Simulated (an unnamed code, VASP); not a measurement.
## BN: VASP beside the unnamed code

One calculation is typed for both programs; each brings its own data sets. How far apart do they land? The cell is taken from a series of runs on this material, whose earlier steps may have relaxed, scaled, displaced or heated it; both programs get it as it stands.

Main program and level: unnamed code; plane waves, with VASP 6.6.1 beside it; PBE0 form with 35 % exact exchange.

**1. The structure**

The structure is hexagonal, space group P6_3/mmc (No. 194). The conventional cell has a = 2.504 Å, b = 2.504 Å, c = 6.661 Å, α = 90.00°, β = 90.00°, γ = 120.00°. Nearest to B lie 3 N at 1.45 Å. Nearest to N lie 3 B at 1.45 Å. Farther neighbours and most contacts between anions are not listed.

As a file:

```
B N
1.0
     2.50399    0.00000    0.00000
    -1.25199    2.16852    0.00000
     0.00000    0.00000    6.66120
B N
2 2
Direct
  0.33333 0.66667 0.25000
  0.66667 0.33333 0.75000
  0.33333 0.66667 0.75000
  0.66667 0.33333 0.25000
```

**2. The unnamed code: G0W0 gap, PBE0 form with 35 % exact exchange**

The unnamed code runs on its PAW soft_1 files.

Quasiparticle shifts depend on high empty states and on the cores, so they are the hardest test of two PAW sets.

Input file input.yaml:

```yaml
crystal:
  lattice:
    - [2.50399, 0.0, 0.0]
    - [-1.251995, 2.1685189508, 0.0]
    - [0.0, 0.0, 6.6612]
  atoms:
    - { symbol: B, position: [0.3333333333, 0.6666666667, 0.25] }
    - { symbol: B, position: [0.6666666667, 0.3333333333, 0.75] }
    - { symbol: "N", position: [0.3333333333, 0.6666666667, 0.75] }
    - { symbol: "N", position: [0.6666666667, 0.3333333333, 0.25] }
kpoints:
  mp_grid: { grid: [9, 9, 4] }
hamiltonian:
  xc: { exchange: pbe, correlation: pbe, exx: { coeff: 0.35 } }
  pseudopotentials: { kind: paw, paw: { folder: soft_1 } }
scf:
  occupations: { method: fixed }
gw:
  n_empty_bands: 150
  ecut_chi: 150.0
  qp_bands: [v2, c2]
  qp_kpoints: band_edges
  screening: { model: contour_deformation }
```

On the command line:

```
dft run input.yaml --threads 4 --pin off --max-ram 138240MiB --backend cuda --events-out ev --progress --plain --runs-dir out --devices 1 --max-vram 26GiB
```

Numbers of over 12 decimals in the logs are rounded to 6 here.

The log of the run:

```text
GPUs: using 1 of 1 available (devices: 1).
Engine: dft, x86_64-unknown-linux-gnu
Pseudopotentials: kind: paw
Pseudopotential: B, paw, valence charge 3, recommended cutoff 420 eV (normal), soft_1/B.paw
Pseudopotential: N, paw, valence charge 5, recommended cutoff 420 eV (normal), soft_1/N.paw
Functional definition: unnamed
  parameter a_1 = 0.35
  exchange = (1 - a_1)*pbe_x + a_1*exact_x
  correlation = pbe_c
davidson cushion auto → on  (no smearing: the cushion is to keep the highest requested band from converging to the state above it; pin scf.eigensolver.cushion to override)
device memory: the entry about to start is reckoned to put 0.7 GiB on a device that reports 68.2 GiB free (of which the cap on the GPU budget leaves the run 26.0 GiB)
GPU FFT provider: cuFFT
GPU libraries: cuBLAS 13.8.2, cuFFT 12.4.0, cuSOLVER 12.3.4
Crystal: 4 atoms, lattice volume = 36.170 Å³
Basis set: ecut = 420 eV, 713 PW (Γ)
Bands: 12, of which v1, the nominal top of the filled ones, is band 8 counted from 1 (7 counted from 0)
Symmetry: 24 space group operations
Space group: P63/mmc (ITA 194), of the structure as read, at distance tolerance 3.3e-5 Å
k-points: 36 of 324
Non-local potential: B, projectors of the file, l = 0: 2, l = 1: 2, l = 2: 1
Non-local potential: N, projectors of the file, l = 0: 2, l = 1: 2, l = 2: 1
PAW form: soft (Blöchl's): semilocal exchange-correlation on the pseudo side does not see the compensation charge
PAW frozen core: B, regenerated for the run's functional, and the local potential with it (the file was generated under x = pbe(κ = 0.804, μ = 0.219515), c = pbe(β = 0.066725))
PAW frozen core: N, regenerated for the run's functional, and the local potential with it (the file was generated under x = pbe(κ = 0.804, μ = 0.219515), c = pbe(β = 0.066725))
PAW one-centre angular grid: B, 110 points (default); XC on 64 Gauss nodes
PAW one-centre angular grid: N, 110 points (default); XC on 64 Gauss nodes
Initial density: superposition of atomic densities (chi_scale 0.1, normalization cell, long waves kept (reshape's long-wave potential 0.01 eV rms))
Initial wavefunctions: pseudopotential atomic-orbital guess
GPU buffer pool allocated for 14580 grid points (all kernels)
GPU transforms: local potential and band sums: pruned to the plane-wave sphere, on 18×18×45
Functional: x = pbe(κ = 0.804, μ = 0.219515), c = pbe(β = 0.066725), warm-up for x = 0.65 pbe(κ = 0.804, μ = 0.219515) + 0.35 exact, c = pbe(β = 0.066725)
SCF iter   1: F=—  HF=-1087.479689 eV  |F-HF|=—  |Δ(HF+E_count)|=         —  Δρ=1.46e-1  dr2=7.58e0  ethr=1.00e-1  ⟨swp⟩=4.1  Hψ=1659  notcnv=0
preconditioner: auto → none  [insulator: Δε(μ)=5.896 eV  Ē_g=17.042 eV  n_scr=4 (ndim 8)  ℏωp=24.7 eV  f_vac=0.000]
SCF iter   2: F=—  HF=-1085.055696 eV  |F-HF|=—  |Δ(HF+E_count)|=    2.42e0  Δρ=6.81e-2  dr2=8.97e-1  ethr=4.74e-2  ⟨swp⟩=3.2  Hψ=1194  notcnv=0  defer=4
SCF iter   3: F=—  HF=-1084.826935 eV  |F-HF|=—  |Δ(HF+E_count)|=   2.29e-1  Δρ=2.33e-2  dr2=1.08e-1  ethr=5.61e-3  ⟨swp⟩=3.1  Hψ=1063  notcnv=0  defer=5
SCF iter   4: F=—  HF=-1084.818289 eV  |F-HF|=—  |Δ(HF+E_count)|=   8.65e-3  Δρ=7.94e-3  dr2=1.21e-2  ethr=6.74e-4  ⟨swp⟩=2.7  Hψ=1049  notcnv=0  defer=3
iter 5 solved again at ethr=2.13e-6 eV; its pass at ethr=7.59e-5 eV (dr2=3.41e-4 eV) is discarded
SCF iter   5: F=-1084.818104 eV  HF=-1084.818209 eV  |F-HF|=1.05e-4  |Δ(HF+E_count)|=   8.00e-5  Δρ=1.14e-3  dr2=3.30e-4  ethr=2.13e-6  ⟨swp⟩=3.5  Hψ=2250  notcnv=0  defer=3
SCF 1 stopped early in 5 iterations: F = -1084.818104 eV  dr2 = 3.30e-4
  greatest PAW one-centre occupation: 0.800 electrons in one spin orbital (limit 2), on the N atom at site 3 (counted from 0), in its partial waves of l = 0
device memory: the entry about to start is reckoned to put 1.4 GiB on a device that reports 68.2 GiB free (of which the cap on the GPU budget leaves the run 26.0 GiB)
GPU FFT provider: cuFFT
GPU libraries: cuBLAS 13.8.2, cuFFT 12.4.0, cuSOLVER 12.3.4
Initial density: handed on by an earlier stage of this run
Initial wavefunctions: those handed on with the density
GPU buffer pool allocated for 14580 grid points (all kernels)
GPU transforms: local potential and band sums: pruned to the plane-wave sphere, on 18×18×45
Functional: x = 0.65 pbe(κ = 0.804, μ = 0.219515) + 0.35 exact, c = pbe(β = 0.066725)
Exchange kernel: α = 0.3500, full range, Wigner–Seitz truncation, v(0) = 17658.6478 eV·Å³, q-mesh 9×9×4, nearest image of the exchange supercell L = 22.54 Å, pair-density grid 15×15×32, without the augmentation charges, whose exchange is taken in its separable form by FFT convolution over the k-point mesh (sized by the pseudopotential files, 15×15×45 at the most), smooth part of the exact exchange by density-matrix convolution in up to 2.39 GiB of GPU memory as planned if the GPU has room (build and FFT work areas not counted)
Frozen-core exchange: fock
[...]
Exchange-term sweep: 18 of 36 (spin, k) points
Exchange-term sweep: 20 of 36 (spin, k) points
Exchange-term sweep: 22 of 36 (spin, k) points
Exchange-term sweep: 24 of 36 (spin, k) points
Exchange-term sweep: 26 of 36 (spin, k) points
Exchange-term sweep: 27 of 36 (spin, k) points
Exchange-term sweep: 29 of 36 (spin, k) points
Exchange-term sweep: 31 of 36 (spin, k) points
Exchange-term sweep: 33 of 36 (spin, k) points
[...]
NSCF: frozen V_eff on 1 k-points
hybrid SCF converged: 2 outer / 11 inner (+5 warm-up), last move |dexx| = 2.72e-6 eV, tail = 5.06e-8 eV
Stability not checked: this state was not tested for a lower state beside it, because the functional holds exact exchange (a hybrid, or Hartree-Fock), whose exchange loop this test does not read (fock_operator; see scf.lower_state_search)
Free energy (F): -1085.494164 eV
Frozen-core exchange: fock
Harris-Foulkes:  -1085.494164 eV  (|F-HF|=4.53e-9)
Internal energy: -1085.494164 eV  (E = F + TS)
E sigma→0 (E₀):  -1085.494164 eV
Fermi energy:    3.003790 eV
--- Per-component energies (eV) ---
  E_band       = -82.859650
  E_kinetic    = 363.000693
  E_local      = -660.896817  (includes V_loc(G=0)·N_el)
  E_nonlocal   = 84.067726
  E_hartree    = 225.037539
  E_xc         = -125.986924
  E_vxc        = -155.279971  (∫ρ·V_xc dr)
  E_exx        = -63.664683  (= α·E_x^exact, valence–valence)
  E_paw        = -409.082499  (= ΣΔE_a)
  E_vpaw       = -36.496849  (= ΣTr[D̂ρ^β])
  E_aug_tail   = 0.001828  (compensation charges beyond the density's cutoff)
  E_ewald      = -497.875223
  E_core_change = -0.095803  (= ΣΔE_core)
  E_smearing   = -0.000000  (= −TS)
  E_closure    = -0.000000  (closes the sum)
  Σ components = -1085.494164   (vs F -1085.494164, Δ=-2.27e-13)
--- Band table (eV; the first three rows and the last of 36) ---
  k-point 0: bands = ["-17.3357", "-17.0244", "-4.0370", "-1.6748", "1.3227", "1.3227", "1.3644", "1.3644", "10.9159", "16.7464"]
  k-point 1: bands = ["-17.2924", "-17.0724", "-3.7463", "-2.0960", "1.3288", "1.3288", "1.3584", "1.3584", "11.6850", "15.6323"]
  k-point 2: bands = ["-17.1848", "-17.1848", "-2.9830", "-2.9830", "1.3435", "1.3435", "1.3435", "1.3435", "13.5476", "13.5476"]
  k-point 35: bands = ["-13.1024", "-13.1024", "-5.9609", "-5.9609", "-5.2948", "-5.2948", "3.0038", "3.0038", "10.7127", "10.7127"]
  guard bands above this table: 2 of the run's 12 bands. The solve was not asked for them (output.publish_guard_bands: true or output.eigenvalues: true publishes all)
--- G₀W₀: contour deformation, 5 samples at zero and on the imaginary axis and 2 off it, 324 q-points, 150 empty bands' worth ---
  eigenvalues of the whole cell's RPA ε∞ on this k-mesh (on a slab, of 1 + 4πα/V) = 2.1564, 3.2823, 3.2823; static W/v taken at q = 0 is 0.330988
  bands read: the sum over 158 bands ends inside a degenerate multiplet in 1 slot, whose members it reads at an even weight; the widest, k=0: bands 158 to 159 (counted from 1) at 1/2 each
  gw.qp_kpoints: band_edges: 15 of 36 stored k-points solved, in 1 pass; an edge of the gap read off the rows below is read off those points alone
    valence top: of the k-points left out ik 21 came nearest to being solved in a further pass, in band 8 (counted from 1, as in the quasiparticle table): it holds the edge there only if its correction is more favourable than any solved in that band by at least 0.981 eV; those differ by 0.046 eV
    conduction bottom: of the k-points left out ik 14 came nearest to being solved in a further pass, in band 9 (counted from 1, as in the quasiparticle table): it holds the edge there only if its correction is more favourable than any solved in that band by at least 0.502 eV; those differ by 0.298 eV
    ik  band        ε_KS         Σx   Σc(E_QP)       V_xc       Z   E_QP_lin       E_QP  E_QP is
     0     7      1.3644   -23.6740     2.6711   -21.1778  0.8414     1.5391     1.5393  root
     0     8      1.3644   -23.6740     2.6711   -21.1778  0.8414     1.5391     1.5393  root
     0     9     10.9159    -4.6303    -3.5136    -7.8466  0.8787    10.6189    10.6185  root
     0    10     16.7464    -7.1858    -4.5448   -11.6938  0.8288    16.7097    16.7097  root
     2     7      1.3435   -23.6586     2.6746   -21.1568  0.8413     1.5161     1.5163  root
     2     8      1.3435   -23.6586     2.6746   -21.1568  0.8413     1.5161     1.5163  root
     2     9     13.5476    -5.8444    -3.8776    -9.5432  0.8620    13.3689    13.3687  root
     2    10     13.5476    -5.8444    -3.8776    -9.5432  0.8620    13.3689    13.3687  root
     3     7      0.8321   -23.5353     2.7439   -20.9580  0.8395     0.9985     0.9987  root
     3     8      0.8810   -23.5734     2.7368   -21.0076  0.8396     1.0519     1.0521  root
     3     9     11.3591    -4.5842    -3.5370    -7.8269  0.8779    11.0651    11.0646  root
     3    10     16.6044    -7.4939    -4.5717   -12.0587  0.8268    16.5975    16.5975  root
     5     7      0.8564   -23.5544     2.7404   -20.9829  0.8396     1.0251     1.0253  root
     5     8      0.8564   -23.5544     2.7404   -20.9829  0.8396     1.0251     1.0253  root
     5     9     13.8666    -5.8960    -3.8966    -9.6256  0.8605    13.6998    13.6996  root
     5    10     13.8666    -5.8960    -3.8966    -9.6256  0.8605    13.6998    13.6996  root
    12     7      1.0348   -19.1965     2.2989   -16.9681  0.8311     1.1052     1.1053  root
    12     8      2.3335   -20.6227     2.2195   -18.5711  0.8326     2.5012     2.5014  root
    12     9     10.6026    -5.5822    -3.8906    -9.4107  0.8643    10.5406    10.5405  root
    12    10     12.1110    -7.2560    -4.1303   -11.4518  0.8499    12.1765    12.1764  root
    13     7      1.2235   -19.3814     2.2826   -17.1816  0.8315     1.3063     1.3064  root
    13     8      2.1449   -20.3988     2.2274   -18.3234  0.8326     2.2968     2.2969  root
    13     9     10.6892    -5.7141    -3.8745    -9.5327  0.8639    10.6334    10.6334  root
    13    10     11.7410    -6.8654    -4.0260   -10.9221  0.8543    11.7716    11.7716  root
[...]
34     7      2.9669   -20.6154     2.0959   -18.6814  0.8359     3.1286     3.1288  root
    34     8      2.9669   -20.6154     2.0959   -18.6814  0.8359     3.1286     3.1288  root
    34     9     10.8345    -5.9596    -4.1166   -10.0640  0.8571    10.8224    10.8224  root
    34    10     10.8345    -5.9596    -4.1166   -10.0640  0.8571    10.8224    10.8224  root
    35     7      3.0038   -20.7174     2.1030   -18.7804  0.8358     3.1695     3.1697  root
    35     8      3.0038   -20.7174     2.1030   -18.7804  0.8358     3.1695     3.1697  root
    35     9     10.7127    -5.7860    -4.0915    -9.8532  0.8585    10.6884    10.6884  root
    35    10     10.7127    -5.7860    -4.0915    -9.8532  0.8585    10.6884    10.6884  root
```

It took 39 s on 1 × NVIDIA H100 80GB HBM3 (shared by up to 3 runs) with 4 threads of AMD EPYC 7R13 (Zen 3), shared host; peak memory 1.6 GiB.

**Correction: the share of exact exchange, and the frequency grid**

This part doesn't show the input or log of the run discussed here.

The two programs did not start from the same functional. The comparison was meant to have 35 % exact exchange, as the headings say and as the unnamed code was given, but the INCAR of VASP's G0W0 run has AEXX = 0.25. That is a valid input, so VASP had no reason to object, and the first comparison says nothing about the programs. The ground state, the empty bands and the GW step all have to be run again with the right share.

The frequency grid is coarse too. The input set NOMEGA = 64 and nothing else about the grid, which reaches 304 eV with a spacing of 0.69 eV near 10 eV. Unless CSHIFT is set, fewer frequencies also mean a wider broadening of the response, and a wide broadening shifts the quasiparticle levels.

The rerun takes more frequencies, sets the end of the grid's dense part (OMEGAMAX), and fixes CSHIFT so that grid and broadening can be tested one at a time. After a fresh ground state and empty bands, the GW step runs with these changes:

```diff
-AEXX = 0.25
+AEXX = 0.35
-NOMEGA = 64
+NOMEGA = 384
+MAXMEM = 1400
+OMEGAMAX = 30
+CSHIFT = 0.2
```

MAXMEM only caps each rank's memory. The series that tests it:

| run | NOMEGA | OMEGAMAX (eV) | CSHIFT (eV) | spacing near 10 eV (eV) | gap (eV) |
| --- | --- | --- | --- | --- | --- |
| first run | 64 | default | default | 0.69 | 6.821 |
| with AEXX mended | 64 | default | default | 0.73 | 7.127 |
| test | 192 | 30 | 0.4 | 0.30 | 7.125 |
| test | 192 | 30 | 0.2 | 0.30 | 7.117 |
| rerun | 384 | 30 | 0.2 | 0.15 | 7.117 |

Doubling the grid from 192 to 384 points moves the gap by under 1 meV. Halving the broadening from 0.4 to 0.2 eV moves it by 8 meV. That leaves about 0.02 eV of doubt from the frequency integration. The first run was on 8 MPI ranks of Intel Xeon 6975P-C (Granite Rapids), shared host. The new runs used another build of VASP 6.6.1, on 16 MPI ranks of AMD EPYC (Zen 5) in a virtual machine, shared host.

The quasiparticle gap on this mesh is 7.12 eV, not 6.82 eV: the first set-up put it 0.30 eV (4 %) too low. The reruns keep the bands, response cutoff and k mesh of the first, so they say nothing about convergence in those.

(Part 1 of 2 ends here.)

[Lines on the potential files, build, host, timing and source positions are cut from VASP's logs without a mark.]

[Logs are printed without paths, hosts, clocks, repeated set-up lines and the standing remarks that a program may print on its own settings, such as how far it seeks lower states.]

[Hosts, paths, dates, database ids (printed as entryN), source tags and the programs' standing remarks are cut or masked in the printed files.]

[VASP runs that did not converge can be left out without a line of their own.]
